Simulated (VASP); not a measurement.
Set up this calculation in VASP 6.6.1, as the native input.

| Item | Value |
| --- | --- |
| Task | relaxation of cell and atoms |
| Functional | PBE |
| Potentials or basis | VASP PAW PBE potentials, release 64 (Al, Si) |
| Cutoff | 600 eV |
| k mesh | 6 × 6 × 2 |
| Occupations | gaussian, width 0.1 eV |
| Spin | no spin polarisation |
| Dipole correction | no |
| Further INCAR settings | ALGO = Fast; EDIFF = 1e-06; IBRION = 2; EDIFFG = -0.04; NSW = 90; ISIF = 3 |

The structure of Al2Si lies in POSCAR:

```
Al2Si
1.0
    2.9943017600      0.0000000000      0.0000000000
    0.0000000000      2.9943017600      0.0000000000
    0.0000000000      0.0000000000      8.9187940300
Al Si
4 2
Direct
    0.0000000000      0.0000000000      0.8261659700
    0.0000000000      0.0000000000      0.1738340300
    0.0000000000      0.0000000000      0.5000000000
    0.5000000000      0.5000000000      0.0000000000
    0.5000000000      0.5000000000      0.3319490000
    0.5000000000      0.5000000000      0.6680510000
```

These files were run (other wordings do the same):

INCAR

```
ALGO = Fast ; EDIFF = 1E-6
EDIFFG = -0.04 ; ENCUT = 600
GGA = PE ; IBRION = 2
ISIF = 3 ; ISMEAR = 0
LASPH = T ; LCHARG = F
LREAL = F ; LWAVE = F
NELM = 80 ; NSW = 90
PREC = Accurate ; SIGMA = 0.1
```

KPOINTS

```
k-points
0
Gamma
  6 6 2
```

Potentials or basis: VASP PAW PBE potentials, release 64 (Al, Si).

The run is started by

```sh
$ cat potpaw_PBE.64/Al/POTCAR potpaw_PBE.64/Si/POTCAR > POTCAR
$ mpirun -np 1 vasp_std > vasp.out
```

It gave:

```
Relaxed volume                         : 16.15 Å³/atom
Relaxed cell                           : a = 3.141 Å, b = 3.141 Å, c = 9.823 Å, α = 90.00°, β = 90.00°, γ = 90.00°
Space group after relaxing (to 0.05 Å) : P4/mmm (No. 123)
Energy gained by relaxing              : 174.7 meV/atom
Ionic steps                            : 14
Pressure after relaxing                : 0.0 GPa
Largest force after relaxing           : 0.010 eV/Å
```

Caveat: the volume moved by over 15 % at a fixed basis, so the end points are rough.

Run time: 88 s on 1 thread of Intel(R) Xeon(R) Platinum 8559C (Emerald Rapids) (shared host), peak memory 0.2 GiB.

Follow-up:

There is a warning in the output of the VASP run above:

```
Your highest band is occupied at some k-points! Unless you are
performing a calculation for an insulator or semiconductor, without
unoccupied bands, you have included TOO FEW BANDS!! Please increase
the parameter NBANDS in file INCAR to ensure that the highest band
is unoccupied at all k-points. It is always recommended to include
a few unoccupied bands to accelerate the convergence of
molecular-dynamics runs (even for insulators or semiconductors),
since the presence of unoccupied bands improves wavefunction
prediction and helps to suppress 'band-crossings'.
```

With 14 bands the highest one wasn't always empty. A run without an empty band can't tell whether further states should be occupied, and if they should, its results are off.

So the calculation was run again with this line in the INCAR, and nothing else changed:

```
NBANDS = 20
```

The warning no longer appears.

|  | first run | second run |
| --- | --- | --- |
| energy per atom, σ → 0 (eV) | -4.1312 | -4.1388 |
| relaxed volume per atom (Å³) | 16.15 | 16.16 |
| relaxed length of the first cell vector (Å) | 3.141 | 3.141 |
| relaxed length of the third cell vector (Å) | 9.823 | 9.827 |

With the change the energy per atom falls by 0.0076 eV. As far as this setting goes, the second run's values are the better ones. But the second run ends far from its input cell, whose plane waves it kept, so it should be relaxed again from there. The other settings and the input cell are as before, and weren't tested.

Both runs used VASP 6.6.1, the later one in a build with local bug fixes that don't change this comparison. The second took 100 s on one core of an Intel Xeon 6975P-C, on a shared host.
